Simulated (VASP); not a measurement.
Wanted: the native input for a VASP 6.6.1 run.

| Quantity | Value |
| --- | --- |
| Task | single point |
| Functional | LDA |
| Potentials or basis | VASP PAW LDA potentials, release 64 (Mg_sv, O) |
| Cutoff | 600 eV |
| k mesh | 9 × 9 × 8 |
| Occupations | gaussian, width 0.05 eV |
| Spin | no spin polarisation |
| Dipole correction | no |
| Further INCAR settings | ALGO = Normal; EDIFF = 1e-06; NBANDS = 15 |

The structure of MgO lies in POSCAR:

```
MgO
1.0
    3.0261615305      0.0000000000      0.0000000000
   -1.5130807653      2.6207327614      0.0000000000
    0.0000000000      0.0000000000      2.7600704000
Mg O
1 1
Direct
    0.0000000000      0.0000000000      0.0000000000
    0.3333333333      0.6666666667      0.5000000000
```

This cell differs from its parent crystal: strain +0.030 along x and y, +0.030 along z.

One way to write it, as run:

INCAR

```
SYSTEM = MgO
PREC = Accurate
ENCUT = 600
EDIFF = 1E-6
ISMEAR = 0
SIGMA = 0.05
LREAL = .FALSE.
LASPH = .TRUE.
NELM = 120
ALGO = Normal
ISIF = 2
LWAVE = .FALSE.
LCHARG = .TRUE.
LELF = .TRUE.
LVHAR = .TRUE.
NBANDS = 15
GGA_COMPAT = .FALSE.
```

KPOINTS

```
regular mesh
0
G
  9 9 8
  0 0 0
```

Potentials or basis: VASP PAW LDA potentials, release 64 (Mg_sv, O).

The run is started by

```sh
$ cat potpaw_LDA.64/Mg_sv/POTCAR potpaw_LDA.64/O/POTCAR > POTCAR
$ mpirun -np 1 vasp_std > vasp.out
```

It gave:

The pressure is -18.1 GPa and the band gap on the k mesh is 2.35 eV, indirect (least direct gap 2.73 eV).

Caveat: the cell differs from its parent crystal (strain +0.030 along x and y, +0.030 along z); the cutoff is under 1.25 times the usual one of these potentials, so pressure, stress and relaxed cells hold a basis-set (Pulay) error.

It took 5.7 s on 1 thread of Intel(R) Xeon(R) 6975P-C (Granite Rapids), with other jobs on the host, peak memory 0.14 GiB.

A second look at the settings:

A setting needs another look in the VASP run above. ENCUT = 600 eV leaves little margin over the default cutoff (ENMAX) of the Mg_sv potential. An incomplete basis shows most in the stress, where it acts as a false pressure (Pulay stress), and so also in a relaxed cell. The usual choice for stresses is about 1.3 times the largest ENMAX.

The run was repeated with this line in the INCAR, and nothing else changed:

```
ENCUT = 650
```

|  | first run | second run |
| --- | --- | --- |
| pressure (GPa) | -18.12 | -18.42 |
| gap on the k mesh (eV) | 2.35 | 2.35 |

With the change the pressure falls by 0.30 GPa. As far as this setting goes, the second run's values are the better ones. The other settings and the input cell are as before, and weren't tested.

Both runs used VASP 6.6.1, the later one in a build with local bug fixes that don't change this comparison. The second took 8.5 s on one core of an Intel Xeon 6975P-C, on a shared host.
